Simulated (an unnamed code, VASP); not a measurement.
**Te2Mo: VASP beside the unnamed code**

Wanted: the spread between two codes on one cell, functional and k mesh. The cell is taken from a series of runs on this material, whose earlier steps may have relaxed, scaled, displaced or heated it; both programs get it as it stands.

Calculated with the unnamed code; plane waves, with VASP 6.6.1 beside it; PBEsol.

## Step 1: Set-up

The cell holds 3 atoms: 1 Mo and 2 Te. Cell: a = 3.430 Å, b = 3.481 Å, c = 30.424 Å, α = 90.0°, β = 90.0°, γ = 119.5°. Vacuum lies along c.

As a file:

```cif
data_structure
_symmetry_space_group_name_H-M 'P 1'
_symmetry_Int_Tables_number 1
_cell_length_a 3.4296
_cell_length_b 3.4812
_cell_length_c 30.4240
_cell_angle_alpha 90.000
_cell_angle_beta 90.000
_cell_angle_gamma 119.511
_cell_volume 316.11
loop_
_atom_site_label
_atom_site_type_symbol
_atom_site_fract_x
_atom_site_fract_y
_atom_site_fract_z
_atom_site_occupancy
Mo1 Mo 0.00000 0.00000 0.32869 1
Te2 Te 0.33132 0.66264 0.38946 1
Te3 Te 0.66868 0.33736 0.26792 1
```

## Step 2: VASP: zone-centre phonons, PBEsol

Second derivatives magnify differences that forces hide, and they need a tight electronic threshold.

Lines of VASP's logs that name or quote its potential files are left out.

File INCAR:

```
SYSTEM = Te2Mo
PREC = Accurate
ENCUT = 500
EDIFF = 1E-08
NELM = 120
ISMEAR = 1
SIGMA = 0.2
LREAL = .FALSE.
ALGO = Normal
GGA = PS
NBANDS = 19
LASPH = .TRUE.
LORBIT = 11
LWAVE = .FALSE.
LCHARG = .FALSE.
ISIF = 2
LDIPOL = .TRUE.
IDIPOL = 3
DIPOL = 0.5 0.5 0.329
LVHAR = .TRUE.
IBRION = 8
GGA_COMPAT = .FALSE.
NELMDL = -8
KPAR = 2
```

File POSCAR:

```
Te2Mo
1.0
    3.4296028271      0.0000000000      0.0000000000
   -1.7148014135      3.0295256366      0.0000000000
    0.0000000000      0.0000000000     30.4240000000
Mo Te
1 2
Direct
    0.0000000000      0.0000000000      0.3286878780
    0.3313188092      0.6626376185      0.3894587094
    0.6686811908      0.3373623815      0.2679170466
```

File KPOINTS:

```
Automatic mesh
0
Gamma
15 15 1
0 0 0
```

PAW data sets: Mo_sv and Te (PBE family, release 64).

Launch:

```console
$ mpirun -np 2 vasp_std
```

Numbers of over 12 decimals in the logs are rounded to 6 here.

Output:

```text
[banner, memory and clock lines left out]
running    2 mpi-ranks, on    1 nodes
 distrk:  each k-point on    1 cores,    2 groups
 distr:  one band on    1 cores,    1 groups

 POSCAR found type information on POSCAR MoTe
 POSCAR found :  2 types and       3 ions
|                                                                             |
|               ----> ADVICE to this user running VASP <----                  |
|                                                                             |
|     You enforced a specific xc type in the INCAR file but a different       |
|     [... a line on the potential file left out ...]
|     I HOPE YOU KNOW WHAT YOU ARE DOING!                                     |
|                                                                             |

 LDA part: xc-table for (Slater+PW92), standard interpolation
 POSCAR, INCAR and KPOINTS ok, starting setup
 FFT: planning ... GRIDC
 FFT: planning ... GRID_SOFT
 FFT: planning ... GRID
 WAVECAR not read
 entering main loop
       N       E                     dE             d eps       ncg     rms          rms(c)
DAV:   1     0.127256233631E+03    0.12726E+03   -0.11961E+04  3456   0.966E+02
DAV:   2    -0.926908690539E+01   -0.13653E+03   -0.13417E+03  3485   0.191E+02
DAV:   3    -0.196276414271E+02   -0.10359E+02   -0.10192E+02  3380   0.459E+01
DAV:   4    -0.198485050286E+02   -0.22086E+00   -0.22014E+00  3574   0.689E+00
DAV:   5    -0.198511881350E+02   -0.26831E-02   -0.26823E-02  3396   0.824E-01
DAV:   6    -0.198512523353E+02   -0.64200E-04   -0.64198E-04  3606   0.106E-01
DAV:   7    -0.198512532154E+02   -0.88012E-06   -0.87999E-06  3400   0.125E-02
DAV:   8    -0.198512532402E+02   -0.24816E-07   -0.24568E-07  3641   0.158E-03    0.161E+01
DAV:   9    -0.193877431089E+02    0.46351E+00   -0.45168E+00  2513   0.121E+01    0.612E+00
DAV:  10    -0.194300274797E+02   -0.42284E-01   -0.55073E+00  2602   0.105E+01    0.464E+00
DAV:  11    -0.191008471092E+02    0.32918E+00   -0.17929E+00  2561   0.647E+00    0.147E+00
DAV:  12    -0.191055621690E+02   -0.47151E-02   -0.10971E-01  2937   0.176E+00    0.903E-01
DAV:  13    -0.190979439544E+02    0.76182E-02   -0.45700E-02  2689   0.122E+00    0.185E-01
DAV:  14    -0.190979149784E+02    0.28976E-04   -0.13360E-03  3023   0.215E-01    0.119E-01
[...]
DAV:  24    -0.190986181064E+02   -0.54351E-05   -0.13765E-07  2858   0.117E-03    0.125E-03
DAV:  25    -0.190986207955E+02   -0.26890E-05   -0.39097E-08  2577   0.467E-04    0.967E-04
DAV:  26    -0.190986224588E+02   -0.16633E-05   -0.15703E-08  2267   0.311E-04    0.399E-04
DAV:  27    -0.190986233187E+02   -0.85992E-06   -0.10762E-08  2507   0.447E-04    0.374E-04
DAV:  28    -0.190986234888E+02   -0.17008E-06    0.16822E-09  2158   0.103E-04    0.252E-04
DAV:  29    -0.190986235595E+02   -0.70705E-07    0.22590E-09  1918   0.944E-05    0.340E-05
DAV:  30    -0.190986235767E+02   -0.17253E-07    0.26202E-09  1804   0.505E-05    0.205E-05
DAV:  31    -0.190986235842E+02   -0.74624E-08    0.26893E-09  1708   0.229E-05
   1 F= -.19098624E+02 E0= -.19099709E+02  d E =0.325543E-02
 Linear response reoptimize wavefunctions to high precision
DAV:   1    -0.190986235858E+02   -0.16325E-08    0.27411E-09  1869   0.972E-06
DAV:   2    -0.190986235858E+02    0.14552E-10    0.27441E-09  1529   0.392E-06
DAV:   3    -0.190986235858E+02    0.40018E-10    0.27520E-09  1499   0.204E-06
 Linear response DOF=           6
 Linear response progress:
  Degree of freedom:   1/  6
       N       E                     dE             d eps       ncg     rms          rms(c)
RMM:   1    -0.778356191653E+00   -0.77836E+00    0.41992E+00  2612   0.212E+01
RMM:   2    -0.576762044290E+00    0.20159E+00   -0.30776E-01  3688   0.380E+00    0.114E-01
RMM:   3    -0.577448080874E+00   -0.68604E-03   -0.58278E-03  4786   0.509E-01    0.579E-02
RMM:   4    -0.576831828180E+00    0.61625E-03   -0.45690E-04  5347   0.135E-01    0.239E-02
RMM:   5    -0.576646715781E+00    0.18511E-03   -0.74528E-05  5437   0.446E-02    0.466E-03
[...]
Linear response progress:
  Degree of freedom:   2/  6
       N       E                     dE             d eps       ncg     rms          rms(c)
RMM:   1    -0.783295359214E+00   -0.78330E+00    0.41345E+00  2575   0.212E+01
RMM:   2    -0.579755515657E+00    0.20354E+00   -0.31115E-01  3680   0.389E+00    0.111E-01
RMM:   3    -0.580502684626E+00   -0.74717E-03   -0.56973E-03  4826   0.518E-01    0.577E-02
RMM:   4    -0.579909503518E+00    0.59318E-03   -0.43644E-04  5403   0.133E-01    0.232E-02
RMM:   5    -0.579743945147E+00    0.16556E-03   -0.72888E-05  5500   0.440E-02    0.581E-03
RMM:   6    -0.579767724916E+00   -0.23780E-04   -0.14091E-05  5346   0.156E-02    0.376E-03
RMM:   7    -0.579793885491E+00   -0.26161E-04   -0.32947E-06  5016   0.779E-03    0.170E-03
RMM:   8    -0.579805224790E+00   -0.11339E-04   -0.17504E-06  5259   0.368E-03    0.965E-04
RMM:   9    -0.579809537670E+00   -0.43129E-05   -0.81362E-07  5195   0.179E-03    0.210E-04
RMM:  10    -0.579808463557E+00    0.10741E-05   -0.61153E-07  5463   0.917E-04    0.926E-05
RMM:  11    -0.579809399415E+00   -0.93586E-06   -0.33255E-07  5498   0.498E-04    0.300E-05
RMM:  12    -0.579809512990E+00   -0.11357E-06    0.52605E-08  5804   0.273E-04    0.170E-05
[...]
RMM:   7    -0.696053459531E+00   -0.21606E-03   -0.88295E-05  4363   0.399E-02    0.233E-02
RMM:   8    -0.696131826874E+00   -0.78367E-04   -0.23717E-05  4801   0.196E-02    0.824E-03
RMM:   9    -0.696150977105E+00   -0.19150E-04    0.72493E-07  5398   0.681E-03    0.716E-03
RMM:  10    -0.696258487551E+00   -0.10751E-03   -0.34302E-06  4373   0.740E-03    0.336E-03
RMM:  11    -0.696371443653E+00   -0.11296E-03   -0.56700E-06  4557   0.796E-03    0.305E-03
RMM:  12    -0.696403002305E+00   -0.31559E-04   -0.38115E-06  4718   0.456E-03    0.178E-03
RMM:  13    -0.696415729091E+00   -0.12727E-04   -0.67462E-07  4699   0.285E-03    0.172E-03
RMM:  14    -0.696415039762E+00    0.68933E-06   -0.14112E-06  4792   0.204E-03    0.742E-04
[...]
RMM:  20    -0.696394601906E+00    0.13914E-06   -0.17559E-08  4793   0.477E-05    0.214E-05
RMM:  21    -0.696394638192E+00   -0.36287E-07    0.16214E-08  5211   0.228E-05    0.156E-05
RMM:  22    -0.696394905576E+00   -0.26738E-06   -0.95778E-09  4827   0.158E-05    0.571E-06
RMM:  23    -0.696395109769E+00   -0.20419E-06    0.59176E-09  5190   0.844E-06    0.459E-06
RMM:  24    -0.696395408103E+00   -0.29833E-06    0.25140E-09  4576   0.700E-06    0.255E-06
RMM:  25    -0.696395489190E+00   -0.81086E-07    0.90132E-09  4536   0.430E-06    0.310E-06
RMM:  26    -0.696395508089E+00   -0.18900E-07    0.42201E-09  3773   0.382E-06    0.114E-06
RMM:  27    -0.696395510297E+00   -0.22081E-08    0.17127E-09  3081   0.241E-06    0.496E-07
 first order change of Fermi-energy   0.11020E+00
 force on displaced ion       1 direction 3 :   0.000   0.211 -43.032
 Linear response progress:
  Degree of freedom:   4/  6
       N       E                     dE             d eps       ncg     rms          rms(c)
RMM:   1    -0.393559422224E-01   -0.39356E-01   -0.13149E-02 10586   0.917E-01
RMM:   2    -0.359641926547E-01    0.33917E-02   -0.40125E-03  7338   0.300E-01    0.689E-02
RMM:   3    -0.360226354847E-01   -0.58443E-04   -0.27851E-04  7339   0.737E-02    0.392E-02
RMM:   4    -0.360279648130E-01   -0.53293E-05   -0.21086E-05  7588   0.231E-02    0.242E-02
RMM:   5    -0.360371130521E-01   -0.91482E-05   -0.69592E-06  7165   0.155E-02    0.262E-03
RMM:   6    -0.360310841509E-01    0.60289E-05   -0.48020E-07  7840   0.404E-03    0.845E-04
RMM:   7    -0.360283168862E-01    0.27673E-05   -0.97998E-09  7521   0.108E-03    0.609E-04
RMM:   8    -0.360278596744E-01    0.45721E-06   -0.19608E-08  7314   0.476E-04    0.463E-04
RMM:   9    -0.360276024803E-01    0.25719E-06    0.26635E-09  7466   0.225E-04    0.723E-05
RMM:  10    -0.360275932935E-01    0.91869E-08   -0.45267E-09  8315   0.678E-05    0.353E-05
 first order change of Fermi-energy  -0.23705E-03
 force on displaced ion       2 direction 1 :  -5.074   0.002  -0.001
 Linear response progress:
  Degree of freedom:   5/  6
       N       E                     dE             d eps       ncg     rms          rms(c)
RMM:   1    -0.400395681322E-01   -0.40040E-01   -0.12392E-02  6028   0.924E-01
RMM:   2    -0.365736095131E-01    0.34660E-02   -0.40749E-03  4147   0.300E-01    0.696E-02
RMM:   3    -0.366316187373E-01   -0.58009E-04   -0.27940E-04  4113   0.748E-02    0.400E-02
RMM:   4    -0.366383344810E-01   -0.67157E-05   -0.19540E-05  4307   0.241E-02    0.248E-02
RMM:   5    -0.366502413572E-01   -0.11907E-04   -0.10275E-05  3910   0.180E-02    0.819E-03
RMM:   6    -0.366475819155E-01    0.26594E-05   -0.49506E-07  3898   0.935E-03    0.192E-03
RMM:   7    -0.366419586765E-01    0.56232E-05   -0.16277E-07  4442   0.302E-03    0.640E-04
RMM:   8    -0.366404549359E-01    0.15037E-05   -0.39191E-08  4333   0.618E-04    0.477E-04
RMM:   9    -0.366401933664E-01    0.26157E-06   -0.24544E-09  4328   0.240E-04    0.198E-04
RMM:  10    -0.366400969325E-01    0.96434E-07   -0.85259E-09  4373   0.111E-04    0.460E-05
RMM:  11    -0.366400454282E-01    0.51504E-07   -0.17113E-09  4445   0.319E-05    0.101E-05
RMM:  12    -0.366400409893E-01    0.44389E-08   -0.21001E-09  4352   0.123E-05    0.379E-06
 first order change of Fermi-energy   0.24797E-01
 force on displaced ion       2 direction 2 :  -0.000  -4.914   0.112
 Linear response progress:
  Degree of freedom:   6/  6
       N       E                     dE             d eps       ncg     rms          rms(c)
RMM:   1    -0.127068553861E+00   -0.12707E+00   -0.51934E-02  6315   0.172E+00
RMM:   2    -0.879465030734E-01    0.39122E-01   -0.14778E-02  4230   0.597E-01    0.329E-01
RMM:   3    -0.836403506126E-01    0.43062E-02   -0.26333E-02  4300   0.495E-01    0.242E-01
[... 3 lines left out ...]
RMM:   7    -0.805444433814E-01   -0.56521E-04   -0.33386E-05  3900   0.317E-02    0.142E-02
RMM:   8    -0.806211703636E-01   -0.76727E-04   -0.72549E-06  4412   0.114E-02    0.369E-03
RMM:   9    -0.806724714945E-01   -0.51301E-04   -0.13306E-06  4191   0.374E-03    0.174E-03
RMM:  10    -0.806957743961E-01   -0.23303E-04   -0.51419E-07  4006   0.231E-03    0.901E-04
RMM:  11    -0.807367197045E-01   -0.40945E-04   -0.92476E-07  3999   0.253E-03    0.809E-04
RMM:  12    -0.807420824796E-01   -0.53628E-05   -0.41065E-07  4349   0.142E-03    0.593E-04
RMM:  13    -0.807480494349E-01   -0.59670E-05   -0.74051E-08  4183   0.800E-04    0.195E-04
RMM:  14    -0.807486010763E-01   -0.55164E-06   -0.18158E-08  4676   0.945E-04    0.197E-04
[...]
RMM:  19    -0.807440619232E-01    0.28685E-06    0.11251E-07  4311   0.427E-05    0.822E-06
RMM:  20    -0.807440358637E-01    0.26059E-07    0.78153E-08  4178   0.173E-05    0.697E-06
RMM:  21    -0.807440643925E-01   -0.28529E-07    0.60216E-08  4016   0.968E-06    0.377E-06
RMM:  22    -0.807441634364E-01   -0.99044E-07    0.58055E-08  3744   0.576E-06    0.299E-06
RMM:  23    -0.807442521352E-01   -0.88699E-07    0.58414E-08  3652   0.375E-06    0.165E-06
RMM:  24    -0.807443304205E-01   -0.78285E-07    0.57940E-08  3528   0.312E-06    0.726E-07
RMM:  25    -0.807443408861E-01   -0.10466E-07    0.57423E-08  2634   0.205E-06    0.229E-07
RMM:  26    -0.807443486825E-01   -0.77964E-08    0.52827E-08  2604   0.190E-06    0.280E-07
 first order change of Fermi-energy  -0.14573E+00
 force on displaced ion       2 direction 3 :   0.000   0.112  -4.507
 Linear response finished
```

Parts of OUTCAR (step 2):

```text
ion  position               nearest neighbor table
   1  0.000  0.000  0.329-   3 2.72   2 2.72   3 2.72   2 2.72   3 2.73   2 2.73
   2  0.331  0.663  0.389-   1 2.72   1 2.72   1 2.73
   3  0.669  0.337  0.268-   1 2.72   1 2.72   1 2.73

  LATTYP: Found a base centered orthorhombic cell.
 ALAT       =     3.4296028271
 B/A-ratio  =     1.7666918237
 C/A-ratio  =     8.8709980525

 Subroutine GETGRP returns: Found  4 space group operations
 (whereof  2 operations were pure point group operations)

The static configuration has the point symmetry C_1h.
 The point group associated with its full space group is C_2h.

 Found     64 irreducible k-points:

   k-points           NKPTS =     64   k-points in BZ     NKDIM =     64   number of bands    NBANDS=     19

   dimension x,y,z NGX =    28 NGY =   28 NGZ =  224
   dimension x,y,z NGXF=    56 NGYF=   56 NGZF=  448

   ENCUT  =  500.0 eV  36.75 Ry    6.06 a.u.   6.25  6.35 55.47*2*pi/ulx,y,z

   NELECT =      26.0000    total number of electrons

 k-points in reciprocal lattice and weights: Automatic mesh
   0.00000000  0.00000000  0.00000000       0.004
   0.06666667  0.00000000  0.00000000       0.018
   0.13333333  0.00000000  0.00000000       0.018
   0.20000000  0.00000000  0.00000000       0.018
   0.26666667  0.00000000  0.00000000       0.018
   0.33333333  0.00000000  0.00000000       0.018
   0.40000000  0.00000000  0.00000000       0.018
   0.46666667  0.00000000  0.00000000       0.018
   0.00000000  0.06666667  0.00000000       0.009
[...]
0.00000000  0.46666667  0.00000000       0.009
   0.06666667  0.46666667  0.00000000       0.009

 dipolmoment           0.000000      0.000000      0.000000 electrons x Angstroem

 average (electrostatic) potential at core
       1 -83.0414       2 -95.8194       3 -95.8194

  Total        0.0684398     -1.1360132      0.0917355     -0.0000000     -0.0008334     -0.0000000
  in kB        0.3468841     -5.7578345      0.4649577     -0.0000000     -0.0042239     -0.0000000
  external PRESSURE =      -1.6486642 kB  Pullay stress =       0.0000000 kB

  energy-cutoff  :      500.00
  volume of cell :      316.11
      direct lattice vectors                 reciprocal lattice vectors
     3.429602827  0.000000000  0.000000000     0.291578953  0.165042340  0.000000000
    -1.714801414  3.029525637  0.000000000     0.000000000  0.330084680  0.000000000
     0.000000000  0.000000000 30.424000000     0.000000000  0.000000000  0.032868788

 POSITION                                       TOTAL-FORCE (eV/Angst)
 -----------------------------------------------------------------------------------
      0.00000      0.00000     10.00000         0.000000      0.000000      0.000000
     -0.00000      2.00748     11.84889        -0.000000     -0.000182      0.027043
      1.71480      1.02205      8.15111         0.000000      0.000182     -0.027043
 -----------------------------------------------------------------------------------
    total drift:                               -0.000000      0.000001      0.000036

 Eigenvectors and eigenvalues of the dynamical matrix
 ----------------------------------------------------

   1 f  =   10.781190 THz    67.740214 2PiTHz  359.621784 cm-1    44.587399 meV
             X         Y         Z           dx          dy          dz
      0.000000  0.000000 10.000000    -0.000000   -0.006870    0.974052
     -0.000000  2.007478 11.848892     0.000000    0.003060   -0.159931
      1.714801  1.022048  8.151108     0.000000    0.003060   -0.159931

   2 f  =    5.398042 THz    33.916895 2PiTHz  180.059283 cm-1    22.324496 meV
             X         Y         Z           dx          dy          dz
      0.000000  0.000000 10.000000     0.852766    0.000000    0.000000
     -0.000000  2.007478 11.848892    -0.369317   -0.000000    0.000000
      1.714801  1.022048  8.151108    -0.369317   -0.000000    0.000000

   3 f  =    5.249991 THz    32.986664 2PiTHz  175.120836 cm-1    21.712207 meV
             X         Y         Z           dx          dy          dz
      0.000000  0.000000 10.000000     0.000000   -0.852484   -0.009313
     -0.000000  2.007478 11.848892    -0.000000    0.369571   -0.002980
      1.714801  1.022048  8.151108    -0.000000    0.369571   -0.002980

   4 f  =    4.856635 THz    30.515139 2PiTHz  161.999912 cm-1    20.085420 meV
             X         Y         Z           dx          dy          dz
      0.000000  0.000000 10.000000    -0.000000   -0.000000   -0.000000
     -0.000000  2.007478 11.848892    -0.000000   -0.012101    0.707003
      1.714801  1.022048  8.151108     0.000000    0.012101   -0.707003

   5 f  =    3.389245 THz    21.295252 2PiTHz  113.053030 cm-1    14.016783 meV
             X         Y         Z           dx          dy          dz
      0.000000  0.000000 10.000000    -0.000000   -0.000000    0.000000
     -0.000000  2.007478 11.848892     0.707107    0.000000    0.000000
      1.714801  1.022048  8.151108    -0.707107   -0.000000   -0.000000

   6 f  =    3.360238 THz    21.112998 2PiTHz  112.085473 cm-1    13.896821 meV
             X         Y         Z           dx          dy          dz
      0.000000  0.000000 10.000000    -0.000000   -0.000000   -0.000000
     -0.000000  2.007478 11.848892     0.000000   -0.707003   -0.012101
      1.714801  1.022048  8.151108    -0.000000    0.707003    0.012101

   7 f/i=    0.000161 THz     0.001010 2PiTHz    0.005360 cm-1     0.000665 meV
             X         Y         Z           dx          dy          dz
      0.000000  0.000000 10.000000     0.000000    0.522683   -0.000163
     -0.000000  2.007478 11.848892     0.000000    0.602828   -0.000188
      1.714801  1.022048  8.151108     0.000000    0.602828   -0.000188

   8 f/i=    0.002634 THz     0.016549 2PiTHz    0.087858 cm-1     0.010893 meV
             X         Y         Z           dx          dy          dz
      0.000000  0.000000 10.000000     0.522293   -0.000000    0.000000
     -0.000000  2.007478 11.848892     0.602997   -0.000000    0.000000
      1.714801  1.022048  8.151108     0.602997   -0.000000    0.000000

   9 f/i=    3.595430 THz    22.590751 2PiTHz  119.930623 cm-1    14.869495 meV
             X         Y         Z           dx          dy          dz
      0.000000  0.000000 10.000000     0.000000    0.005141   -0.226131
     -0.000000  2.007478 11.848892    -0.000000   -0.002474   -0.688776
      1.714801  1.022048  8.151108    -0.000000   -0.002474   -0.688776

 ELASTIC MODULI CONTR FROM IONIC RELAXATION (kBar)
 Direction    XX          YY          ZZ          XY          YZ          ZX
 --------------------------------------------------------------------------------
 XX        -104.1464    -63.9711   -189.7998     -0.0000     67.6951      0.0000
 YY         -63.9711   -107.9021   -195.4503     -0.0000    -62.6529     -0.0000
 ZZ        -189.7998   -195.4503   -436.5576     -0.0000      3.5498      0.0000
 XY          -0.0000     -0.0000     -0.0000    -22.5665     -0.0000     61.5262
 YZ          67.6951    -62.6529      3.5498     -0.0000   -202.3607     -0.0000
 ZX           0.0000     -0.0000      0.0000     61.5262     -0.0000   -167.7477
 --------------------------------------------------------------------------------

 vacuum level on the upper side and lower side of the slab         3.040         3.040
```

This run has no spin polarisation, so a moment on Mo, if there is one, isn't seen. Energies printed during the response cycles are not total energies of the cell. The PAW data sets were made with PBE, which is usual practice but a small mismatch for other functionals.

## Going back: the dipole correction in a response run

The input of VASP's phonon run in step 2 combines linear response (IBRION = 8) with the dipole correction (LDIPOL). VASP doesn't warn of that, but in this version the combination can spoil the modes that move atoms along the normal. The modes show it: a free slab can be moved in any direction at no cost, so three of them must be zero, yet only two lie within 10 cm⁻¹ of zero.

The rerun leaves the dipole correction out. Changes to INCAR:

```diff
-LDIPOL = .TRUE.
-IDIPOL = 3
-DIPOL = 0.5 0.5 0.329
-LVHAR = .TRUE.
-KPAR = 2
+KPAR = 8
```

KPAR shares the k points among the ranks. The runs of the test:

| run | LDIPOL |
| --- | --- |
| first run | on |
| rerun | off |
| finite displacements | on |

The modes in cm⁻¹, with imaginary ones negative and each column sorted, so that a row need not be the same vibration throughout:

| no. | first run | rerun | finite displacements |
| --- | --- | --- | --- |
| 1 | -119.9 | -0.1 | -0.1 |
| 2 | -0.1 | -0.1 | 0.0 |
| 3 | 0.0 | 0.0 | 0.0 |
| 4 | 112.1 | 112.1 | 112.0 |
| 5 | 113.1 | 113.1 | 113.0 |
| 6 | 162.0 | 162.0 | 161.9 |
| 7 | 175.1 | 175.1 | 175.1 |
| 8 | 180.1 | 180.0 | 180.0 |
| 9 | 359.6 | 252.2 | 251.2 |

Finite displacements (IBRION = 6) are an independent check, and do work with the dipole correction. Row by row, the rerun and that check differ by at most 1.1 cm⁻¹. Differences are taken before rounding. The first run was on 2 MPI ranks of Intel Xeon 6975P-C (Granite Rapids), shared host. The new runs used another build of VASP 6.6.1, on 8 MPI ranks of AMD EPYC (Zen 3) in a virtual machine, shared host.

Row by row, the first run and the rerun differ most at no. 1 (-119.9 against -0.1 cm⁻¹) and no. 9 (359.6 against 252.2 cm⁻¹). The new values replace the first ones. The other numbers above are still those of the first settings.

(Part 1 of 2 ends here.)

[Lines on the potential files, build, host, timing and source positions are cut from VASP's logs without a mark.]

[Logs are printed without paths, hosts, clocks, repeated set-up lines and the standing remarks that a program may print on its own settings, such as how far it seeks lower states.]

[Hosts, paths, dates, database ids (printed as entryN), source tags and the programs' standing remarks are cut or masked in the printed files.]

[VASP runs that did not converge can be left out without a line of their own.]
